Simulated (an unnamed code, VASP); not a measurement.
# InTe in two plane-wave programs, part 2 of 2

One calculation is typed for both programs; each brings its own data sets. How far apart do they land? The cell is taken from a series of runs on this material, whose earlier steps may have relaxed, scaled, displaced or heated it; both programs get it as it stands.

VASP 6.6.1 and the unnamed code.

So far: The structure; VASP: zone-centre phonons, PBE.

### Step 2. VASP: zone-centre phonons, PBE (continued)

Level of this step: PBE; plane waves and PAW (In_d, Te) (VASP).

Numbers of over 12 decimals in the logs are rounded to 6 here.

Parts of OUTCAR (step 2):

```text
ion  position               nearest neighbor table
   1  0.334  0.669  0.360-   2 2.83   3 2.89   3 2.89   3 2.90
   2  0.334  0.669  0.278-   1 2.83   4 2.89   4 2.89   4 2.90
   3  0.666  0.331  0.399-   1 2.89   1 2.89   1 2.90
   4  0.666  0.331  0.238-   2 2.89   2 2.89   2 2.90

  LATTYP: Found a base centered orthorhombic cell.
 ALAT       =     4.3832393420
 B/A-ratio  =     1.7666918237
 C/A-ratio  =     7.8708930332

 Subroutine GETGRP returns: Found  4 space group operations
 (whereof  2 operations were pure point group operations)

The static configuration has the point symmetry C_1h.
 The point group associated with its full space group is C_2v.

 Found     25 irreducible k-points:

   k-points           NKPTS =     25   k-points in BZ     NKDIM =     25   number of bands    NBANDS=     25

   dimension x,y,z NGX =    32 NGY =   32 NGZ =  252
   dimension x,y,z NGXF=    64 NGYF=   64 NGZF=  504

   ENCUT  =  500.0 eV  36.75 Ry    6.06 a.u.   7.99  8.11 62.90*2*pi/ulx,y,z

   NELECT =      38.0000    total number of electrons

 k-points in reciprocal lattice and weights: Automatic mesh
   0.00000000  0.00000000  0.00000000       0.012
   0.11111111  0.00000000  0.00000000       0.049
   0.22222222  0.00000000  0.00000000       0.049
   0.33333333  0.00000000  0.00000000       0.049
   0.44444444  0.00000000  0.00000000       0.049
   0.00000000  0.11111111  0.00000000       0.025
   0.11111111  0.11111111  0.00000000       0.049
   0.22222222  0.11111111  0.00000000       0.049
   0.33333333  0.11111111  0.00000000       0.049
[...]
0.00000000  0.44444444  0.00000000       0.025
   0.11111111  0.44444444  0.00000000       0.025

 dipolmoment           0.000000      0.000000      0.000001 electrons x Angstroem

 average (electrostatic) potential at core
       1-103.8841       2-103.8842       3 -96.7283       4 -96.7283

  Total       -0.1967113     -0.8310216      0.0147602      0.0000000      0.0000000      0.0000000
  in kB       -0.5382691     -2.2739584      0.0403890      0.0000000      0.0000000      0.0000000
  external PRESSURE =      -0.9239462 kB  Pullay stress =       0.0000000 kB

  energy-cutoff  :      500.00
  volume of cell :      585.52
      direct lattice vectors                 reciprocal lattice vectors
     4.383239342  0.000000000  0.000000000     0.228141774  0.129135014  0.000000000
    -2.191619671  3.871916554  0.000000000     0.000000000  0.258270029  0.000000000
     0.000000000  0.000000000 34.500008000     0.000000000  0.000000000  0.028985501

 POSITION                                       TOTAL-FORCE (eV/Angst)
 -----------------------------------------------------------------------------------
      0.00000      2.58975     12.41288         0.000000     -0.000739     -0.009839
      0.00000      2.58975      9.58712         0.000000     -0.000739      0.009839
      2.19162      1.28217     13.77251        -0.000000      0.000739      0.011678
      2.19162      1.28217      8.22749        -0.000000      0.000739     -0.011678
 -----------------------------------------------------------------------------------
    total drift:                                0.000000     -0.001431      0.000020

 Eigenvectors and eigenvalues of the dynamical matrix
 ----------------------------------------------------

   1 f  =    5.688276 THz    35.740495 2PiTHz  189.740479 cm-1    23.524811 meV
             X         Y         Z           dx          dy          dz
      0.000000  2.589748 12.412879    -0.000000   -0.010371    0.652912
      0.000000  2.589748  9.587121    -0.000000   -0.010371   -0.652912
      2.191620  1.282169 13.772513     0.000000    0.009899   -0.271109
      2.191620  1.282169  8.227487     0.000000    0.009899    0.271109

   2 f  =    4.199355 THz    26.385323 2PiTHz  140.075393 cm-1    17.367127 meV
             X         Y         Z           dx          dy          dz
      0.000000  2.589748 12.412879     0.000000    0.040676   -0.169617
      0.000000  2.589748  9.587121     0.000000   -0.040676   -0.169617
      2.191620  1.282169 13.772513    -0.000000   -0.040875    0.684036
      2.191620  1.282169  8.227487    -0.000000    0.040875    0.684036

   3 f  =    4.002817 THz    25.150438 2PiTHz  133.519590 cm-1    16.554312 meV
             X         Y         Z           dx          dy          dz
      0.000000  2.589748 12.412879    -0.512149    0.000000   -0.000000
      0.000000  2.589748  9.587121    -0.512149    0.000000   -0.000000
      2.191620  1.282169 13.772513     0.487548   -0.000000    0.000000
      2.191620  1.282169  8.227487     0.487548   -0.000000    0.000000

   4 f  =    3.976554 THz    24.985428 2PiTHz  132.643577 cm-1    16.445700 meV
             X         Y         Z           dx          dy          dz
      0.000000  2.589748 12.412879    -0.000000   -0.512866   -0.015781
      0.000000  2.589748  9.587121    -0.000000   -0.512866    0.015781
      2.191620  1.282169 13.772513     0.000000    0.486538   -0.000621
      2.191620  1.282169  8.227487     0.000000    0.486538    0.000621

   5 f  =    3.873404 THz    24.337315 2PiTHz  129.202851 cm-1    16.019105 meV
             X         Y         Z           dx          dy          dz
      0.000000  2.589748 12.412879     0.503675    0.000000   -0.000000
      0.000000  2.589748  9.587121    -0.503675    0.000000   -0.000000
      2.191620  1.282169 13.772513    -0.496298   -0.000000    0.000000
      2.191620  1.282169  8.227487     0.496298   -0.000000    0.000000

   6 f  =    3.832626 THz    24.081097 2PiTHz  127.842628 cm-1    15.850459 meV
             X         Y         Z           dx          dy          dz
      0.000000  2.589748 12.412879    -0.000000    0.502576    0.008909
      0.000000  2.589748  9.587121     0.000000   -0.502576    0.008909
      2.191620  1.282169 13.772513     0.000000   -0.494031   -0.057198
      2.191620  1.282169  8.227487    -0.000000    0.494031   -0.057198

   7 f  =    2.333084 THz    14.659198 2PiTHz   77.823302 cm-1     9.648855 meV
             X         Y         Z           dx          dy          dz
      0.000000  2.589748 12.412879     0.000000   -0.004944    0.271029
      0.000000  2.589748  9.587121    -0.000000   -0.004944   -0.271029
      2.191620  1.282169 13.772513     0.000000    0.004413    0.653069
      2.191620  1.282169  8.227487    -0.000000    0.004413   -0.653069

   8 f  =    0.937897 THz     5.892979 2PiTHz   31.284868 cm-1     3.878828 meV
             X         Y         Z           dx          dy          dz
      0.000000  2.589748 12.412879     0.000000   -0.495735   -0.000706
      0.000000  2.589748  9.587121     0.000000    0.495735   -0.000706
      2.191620  1.282169 13.772513     0.000000   -0.504227   -0.000827
      2.191620  1.282169  8.227487     0.000000    0.504227   -0.000827

   9 f  =    0.922808 THz     5.798173 2PiTHz   30.781559 cm-1     3.816425 meV
             X         Y         Z           dx          dy          dz
      0.000000  2.589748 12.412879    -0.496298    0.000000    0.000000
      0.000000  2.589748  9.587121     0.496298    0.000000   -0.000000
      2.191620  1.282169 13.772513    -0.503675    0.000000    0.000000
      2.191620  1.282169  8.227487     0.503675   -0.000000   -0.000000

  10 f/i=    0.000764 THz     0.004800 2PiTHz    0.025483 cm-1     0.003160 meV
             X         Y         Z           dx          dy          dz
      0.000000  2.589748 12.412879    -0.000000   -0.486659   -0.000037
      0.000000  2.589748  9.587121    -0.000000   -0.486659    0.000037
      2.191620  1.282169 13.772513    -0.000000   -0.512994   -0.000203
      2.191620  1.282169  8.227487    -0.000000   -0.512994    0.000203

  11 f/i=    0.007078 THz     0.044473 2PiTHz    0.236099 cm-1     0.029273 meV
             X         Y         Z           dx          dy          dz
      0.000000  2.589748 12.412879     0.487548   -0.000000    0.000000
      0.000000  2.589748  9.587121     0.487548   -0.000000    0.000000
      2.191620  1.282169 13.772513     0.512149   -0.000000   -0.000000
      2.191620  1.282169  8.227487     0.512149   -0.000000    0.000000

  12 f/i=    2.685802 THz    16.875390 2PiTHz   89.588701 cm-1    11.107578 meV
             X         Y         Z           dx          dy          dz
      0.000000  2.589748 12.412879     0.000000   -0.003019   -0.686404
      0.000000  2.589748  9.587121     0.000000    0.003019   -0.686404
      2.191620  1.282169 13.772513     0.000000    0.004207   -0.169774
      2.191620  1.282169  8.227487     0.000000   -0.004207   -0.169774

 ELASTIC MODULI CONTR FROM IONIC RELAXATION (kBar)
 Direction    XX          YY          ZZ          XY          YZ          ZX
 --------------------------------------------------------------------------------
 XX        -166.6234   -139.9210   -247.3996     -0.0000     -0.0000     -0.0000
 YY        -139.9210   -166.9504   -248.5783     -0.0000     -0.0000     -0.0000
 ZZ        -247.3996   -248.5783   -459.6012     -0.0000     -0.0000     -0.0000
 XY          -0.0000     -0.0000     -0.0000    -12.8347     -0.0000     -0.0000
 YZ          -0.0000     -0.0000     -0.0000     -0.0000    -37.9436      0.0000
 ZX          -0.0000     -0.0000     -0.0000      0.0000      0.0000    -72.8062
 --------------------------------------------------------------------------------

 vacuum level on the upper side and lower side of the slab         2.338         2.338
```

The gap is read on the k-mesh alone, so it is an upper bound where the band edges lie off the mesh. Energies printed during the response cycles are not total energies of the cell.

### Step 3. The unnamed code: zone-centre phonons, PBE

The unnamed code runs on its PAW soft_1 files.

The same cell, functional and mesh now go to the unnamed code, which takes its cutoff from its data sets.

input.yaml

```yaml
crystal:
  lattice:
    - [4.383239342, 0.0, 0.0]
    - [-2.191619671, 3.8719165535, 0.0]
    - [0.0, 0.0, 34.500008]
  atoms:
    - { symbol: In, position: [0.3344271255, 0.6688542509, 0.3597935228] }
    - { symbol: In, position: [0.3344271255, 0.6688542509, 0.2778874887] }
    - { symbol: Te, position: [0.6655728745, 0.3311457491, 0.3992031685] }
    - { symbol: Te, position: [0.6655728745, 0.3311457491, 0.238477843] }
  periodic: [true, true, false]
kpoints:
  mp_grid: { grid: [9, 9, 1] }
hamiltonian:
  xc: pbe
  pseudopotentials: { kind: paw, paw: { folder: soft_1 } }
scf:
  occupations: { method: fixed }
output:
  eigenvalues: true
phonons:
  method: dfpt
```

The run is started by

```sh
$ dft run input.yaml --threads 4 --pin off --max-ram 16384MiB --backend cpu --events-out ev --progress --plain --runs-dir out
```

The program printed:

```text
Warning: crystal.symmetry: narrowed to the stabiliser of the run's FFT grids — unitary ops 4 → 2. A phonons.method: dfpt run fills in the rows of the dynamical matrix that it does not solve by its symmetry operations, which is exact only for operations that map its FFT grids onto themselves: filled in by any other, the frequencies could depend on the order in which like atoms are typed, or, by more than the grids' own error, on where the crystal sits among the grids' points. Excluded: 2 operations. The run can therefore solve more perturbations, solve them on more k-points, or both, and cost more. [rest of the remark cut]
Engine: dft, x86_64-unknown-linux-gnu
Pseudopotentials: kind: paw
Pseudopotential: In, paw, valence charge 13, recommended cutoff 420 eV (normal), soft_1/In.paw
Pseudopotential: Te, paw, valence charge 16, recommended cutoff 420 eV (normal), soft_1/Te.paw
Functional definition: PBE
  parameter kappa = 0.804
  parameter beta = 0.066725
  exchange = pbe_x(kappa = kappa, mu = beta*pi^2/3)
  correlation = pbe_c(beta = beta)
Crystal: 4 atoms, lattice volume = 585.518 Å³
Basis set: ecut = 420 eV, 11501 PW (Γ), exchange–correlation on 60×60×480 points (8 copies of the dense FFT grid, shifted against one another)
Bands: 35, of which v1, the nominal top of the filled ones, is band 29 counted from 1 (28 counted from 0)
Symmetry: 4 space group operations
k-points: 25 of 81 (irreducible under 2 space group operations, time reversal used)
Non-local potential: In, projectors of the file, l = 0: 2, l = 1: 2, l = 2: 2, l = 3: 1
Non-local potential: Te, projectors of the file, l = 0: 2, l = 1: 2, l = 2: 2, l = 3: 1
PAW form: soft (Blöchl's): semilocal exchange-correlation on the pseudo side does not see the compensation charge
PAW one-centre angular grid: In, 590 points (default); XC on 64 Gauss nodes
PAW one-centre angular grid: Te, 590 points (default); XC on 64 Gauss nodes
Initial density: superposition of atomic densities (neutral atoms: chi_scale 0, normalization atom)
Initial wavefunctions: pseudopotential atomic-orbital guess
Functional: x = pbe(κ = 0.804, μ = 0.219515), c = pbe(β = 0.066725)
iter 1 solved again at ethr=1.63e-3 eV; its pass at ethr=3.10e-3 eV (dr2=9.43e-1 eV) is discarded
SCF iter   1: F=—  HF=-25157.466339 eV  |F-HF|=—  |Δ(HF+E_count)|=         —  Δρ=1.01e-2  dr2=9.44e-1  ethr=1.63e-3  ⟨swp⟩=1.4  Hψ=4727  notcnv=0  defer=96
preconditioner: auto → Resta (q_TF=auto, 1.856 Å⁻¹)  ε∞=1.5  [insulator: Δε(μ)=1.226 eV  Ē_g=12.797 eV  n_scr=74 (ndim 8)  ℏωp=9.5 eV  f_vac=0.720  ε∞_Penn≈1.5  vacuum switching on, ρ_ref=1.2e-2 e/Å³]
SCF iter   2: F=—  HF=-25157.314668 eV  |F-HF|=—  |Δ(HF+E_count)|=   1.52e-1  Δρ=5.57e-3  dr2=2.89e-1  ethr=1.63e-3  ⟨swp⟩=3.9  Hψ=1537  notcnv=0  defer=100
SCF iter   3: F=—  HF=-25157.315862 eV  |F-HF|=—  |Δ(HF+E_count)|=   1.19e-3  Δρ=3.00e-3  dr2=1.94e-1  ethr=4.98e-4  ⟨swp⟩=4.1  Hψ=1831  notcnv=0  defer=100
SCF iter   4: F=—  HF=-25157.288070 eV  |F-HF|=—  |Δ(HF+E_count)|=   2.78e-2  Δρ=9.06e-4  dr2=4.18e-3  ethr=3.35e-4  ⟨swp⟩=3.0  Hψ=1098  notcnv=0  defer=100
SCF iter   5: F=—  HF=-25157.290264 eV  |F-HF|=—  |Δ(HF+E_count)|=   2.19e-3  Δρ=3.22e-4  dr2=6.74e-4  ethr=7.21e-6  ⟨swp⟩=3.6  Hψ=2008  notcnv=0  defer=100
SCF iter   6: F=—  HF=-25157.290229 eV  |F-HF|=—  |Δ(HF+E_count)|=   3.50e-5  Δρ=1.36e-4  dr2=6.95e-5  ethr=1.16e-6  ⟨swp⟩=2.3  Hψ=1479  notcnv=0  defer=100
SCF iter   7: F=—  HF=-25157.290289 eV  |F-HF|=—  |Δ(HF+E_count)|=   6.01e-5  Δρ=3.52e-5  dr2=1.18e-5  ethr=1.20e-7  ⟨swp⟩=3.1  Hψ=1776  notcnv=0  defer=100
SCF iter   8: F=—  HF=-25157.290286 eV  |F-HF|=—  |Δ(HF+E_count)|=   3.29e-6  Δρ=1.18e-5  dr2=1.25e-6  ethr=2.04e-8  ⟨swp⟩=2.3  Hψ=1501  notcnv=0  defer=99
SCF iter   9: F=—  HF=-25157.290385 eV  |F-HF|=—  |Δ(HF+E_count)|=   9.88e-5  Δρ=2.64e-6  dr2=4.56e-8  ethr=2.15e-9  ⟨swp⟩=3.4  Hψ=1844  notcnv=0  defer=99
SCF iter  10: F=—  HF=-25157.290385 eV  |F-HF|=—  |Δ(HF+E_count)|=   1.51e-9  Δρ=9.09e-7  dr2=5.75e-9  ethr=7.86e-11  ⟨swp⟩=2.7  Hψ=1586  notcnv=0  defer=99
SCF iter  11: F=-25157.290385 eV  HF=-25157.290385 eV  |F-HF|=8.00e-11  |Δ(HF+E_count)|=  6.77e-10  Δρ=1.16e-7  dr2=7.63e-11  ethr=1.00e-12  ⟨swp⟩=27.8  Hψ=9982  notcnv=0
SCF 1 converged in 11 iterations: F = -25157.290385 eV  dr2 = 7.63e-11
  greatest PAW one-centre occupation: 0.998 electrons in one spin orbital (limit 2), on the Te atom at site 2 (counted from 0), in its partial waves of l = 2
DFPT response loops at Γ: preconditioner auto → none (the input reference at scf.mixing.eps_inf says where Resta's filter doesn't serve); β = 0.50; Broyden in place of MSR1
SCF converged after 11 iterations
Free energy (F): -25157.290385 eV
Harris-Foulkes:  -25157.290385 eV  (|F-HF|=8.00e-11)
Internal energy: -25157.290385 eV  (E = F + TS)
E sigma→0 (E₀):  -25157.290385 eV
Fermi energy:    -5.374534 eV
--- Per-component energies (eV) ---
  E_band       = -1386.407884
  E_kinetic    = 777.630132
  E_local      = -113169.314769  (includes V_loc(G=0)·N_el)
  E_nonlocal   = 786.087157
  E_hartree    = 55973.114281
  E_xc         = -528.480922
  E_vxc        = -379.316992  (∫ρ·V_xc dr)
  E_paw        = -17761.709935  (= ΣΔE_a)
  E_vpaw       = -1347.723184  (= ΣTr[D̂ρ^β])
  E_aug_tail   = 0.000495  (compensation charges beyond the density's cutoff)
  E_ewald      = 48765.383176
  E_smearing   = -0.000000  (= −TS)
  E_closure    = -0.000000  (closes the sum)
  Σ components = -25157.290385   (vs F -25157.290385, Δ=0.00e0)
--- Band table (eV; the first three rows and the last of 25) ---
  k-point 0: bands = [... 25 lower, -5.8670, -5.8664, -5.7585, -5.4339, -4.2061, -3.3180, -1.7940 (-1.7940°), -1.7157 (-1.7157°), ... 2 higher]
  k-point 1: bands = [... 25 lower, -6.4443, -6.0122, -5.8847, -5.3809, -3.6489, -2.7863, -2.0910, -1.5497 (-1.5497°), ... 2 higher]
  k-point 2: bands = [... 25 lower, -6.9526, -6.3301, -6.1672, -5.5165, -3.2814, -2.9709, -1.5571, -1.2519 (-1.2519°), ... 2 higher]
  k-point 24: bands = [... 25 lower, -7.5691, -7.3166, -6.7316, -5.9856, -3.1454, -2.6300, -1.9200, -1.0868, ... 2 higher]
  ° read free of the cell's end (the report's vacuum.weakly_bound_levels)
--- Phonons (Γ-DFPT): 12 representative perturbations + reference, on 25 of 81 k-points (Σ response iterations 48) ---
  ASR residual: 1.307e-4 → 0.000e0 eV/Å²; symmetrization residual: 5.599e-5 eV/Å²
  The last average, over the group as it would stand without the narrowing to the FFT grids, took up to 1.750e-5 eV/Å² of the zone centre's force constants
  ASR residual per site (eV/Å²): 1.25e-4 1.31e-4 1.01e-4 9.42e-5
  Γ frequencies (cm⁻¹): 0.00 0.00 0.00 30.95 31.40 78.38 127.70 129.12 132.49 133.45 149.29 191.18
  non-analytic LO–TO correction: not included (Born effective charges unavailable; polar crystals: no LO–TO splitting at Γ)
```

Run time: 2.1 min. Hardware: 4 threads of Intel Xeon Platinum 8488C (Sapphire Rapids), shared host; peak memory 2.3 GiB.

Reading the cycles: dr2 is the Hartree energy of the density residual (eV), the measure of convergence; HF is the Harris–Foulkes estimate of the energy, which meets the free energy F at convergence.

### Step 4. Side by side

Known differences besides the potentials themselves: fixed occupations in the unnamed code, narrow Gaussian smearing in VASP; the unnamed code cuts the interaction across the vacuum, VASP repeats the sheet with a dipole correction (LDIPOL); the data sets hold 58 valence electrons in the unnamed code (on its PAW soft_1 files) and 38 in VASP; the cutoff is 420 eV in the unnamed code and 500 eV in VASP. Total energies have different zeros and are not compared.

Compared:

| quantity | unnamed code | VASP | difference |
| --- | --- | --- | --- |
| frequency 1 of the sorted lists (cm⁻¹) | 0.0 | -89.6 | +89.6 |

That frequency is where the two lists differ most. Here are all the zone-centre modes by rising frequency (cm⁻¹; imaginary ones negative). Three are rigid translations and should lie at zero:

| program | modes |
| --- | --- |
| unnamed code | 0.0, 0.0, 0.0, 30.9, 31.4, 78.4, 127.7, 129.1, 132.5, 133.4, 149.3, 191.2 |
| VASP | -89.6, -0.2, 0.0, 30.8, 31.3, 77.8, 127.8, 129.2, 132.6, 133.5, 140.1, 189.7 |

Not compared: the zone-centre modes one by one (VASP has an acoustic mode far from zero). Where the cell holds vacuum, a pressure given here is an average over it and none of the material.

### Step 5. Outcome

| Item | Value |
| --- | --- |
| difference in frequency 1 of the sorted lists (zone-centre phonons, PBE) | 90 cm⁻¹ |

The difference in frequency 1 of the sorted lists is 90 cm⁻¹ (zone-centre phonons, PBE). The data sets hold unlike numbers of valence electrons (58 in the unnamed code and 38 in VASP), so part of the differences may come from the potentials. What causes the difference of the zone-centre phonons, PBE pair stays open here. Such differences can come from data sets, numerical settings and the points named under the comparisons, not from the functional's error against experiment.

### A fault in the set-up: the dipole correction in a response run

The input of VASP's phonon run of InTe at PBE combines linear response (IBRION = 8) with the dipole correction (LDIPOL). VASP doesn't warn of that, but in this version the combination can spoil the modes that move atoms along the normal. The modes show it: a free slab can be moved in any direction at no cost, so three of them must be zero, yet only two lie within 10 cm⁻¹ of zero.

The rerun leaves the dipole correction out. Changes to INCAR:

```diff
-LDIPOL = .TRUE.
-IDIPOL = 3
-DIPOL = 0.5 0.5 0.319
-LVHAR = .TRUE.
-KPAR = 2
+KPAR = 8
```

KPAR shares the k points among the ranks. The runs of the test:

| run | LDIPOL |
| --- | --- |
| first run | on |
| rerun | off |
| finite displacements | on |

The modes in cm⁻¹, with imaginary ones negative and each column sorted, so that a row need not be the same vibration throughout:

| no. | first run | rerun | finite displacements | unnamed code, unchanged |
| --- | --- | --- | --- | --- |
| 1 | -89.6 | -0.3 | -0.1 | 0.0 |
| 2 | -0.2 | -0.2 | -0.1 | 0.0 |
| 3 | 0.0 | 0.0 | -0.1 | 0.0 |
| 4 | 30.8 | 30.9 | 30.6 | 30.9 |
| 5 | 31.3 | 31.3 | 31.0 | 31.4 |
| 6 | 77.8 | 78.5 | 78.5 | 78.4 |
| 7 | 127.8 | 127.9 | 127.8 | 127.7 |
| 8 | 129.2 | 129.2 | 129.2 | 129.1 |
| 9 | 132.6 | 132.6 | 132.6 | 132.5 |
| 10 | 133.5 | 133.5 | 133.5 | 133.4 |
| 11 | 140.1 | 149.4 | 149.5 | 149.3 |
| 12 | 189.7 | 191.5 | 191.4 | 191.2 |

Finite displacements (IBRION = 6) are an independent check, and do work with the dipole correction. Row by row, the rerun and that check differ by at most 0.4 cm⁻¹. The first run was on 2 MPI ranks of Intel Xeon Platinum 8259CL at 2.50GHz (Skylake/Cascade Lake), shared host. The new runs used another build of VASP 6.6.1, on 8 MPI ranks of AMD EPYC (Zen 4) in a virtual machine, shared host.

Row by row, the first run and the rerun differ most at no. 1 (-89.6 against -0.3 cm⁻¹) and no. 11 (140.1 against 149.4 cm⁻¹). Row by row, the rerun and the unnamed code differ by at most 0.3 cm⁻¹. The new values replace the first ones. The other numbers above are still those of the first settings.

[Lines on the potential files, build, host, timing and source positions are cut from VASP's logs without a mark.]

[Logs are printed without paths, hosts, clocks, repeated set-up lines and the standing remarks that a program may print on its own settings, such as how far it seeks lower states.]

[Hosts, paths, dates, database ids (printed as entryN), source tags and the programs' standing remarks are cut or masked in the printed files.]

[VASP runs that did not converge can be left out without a line of their own.]
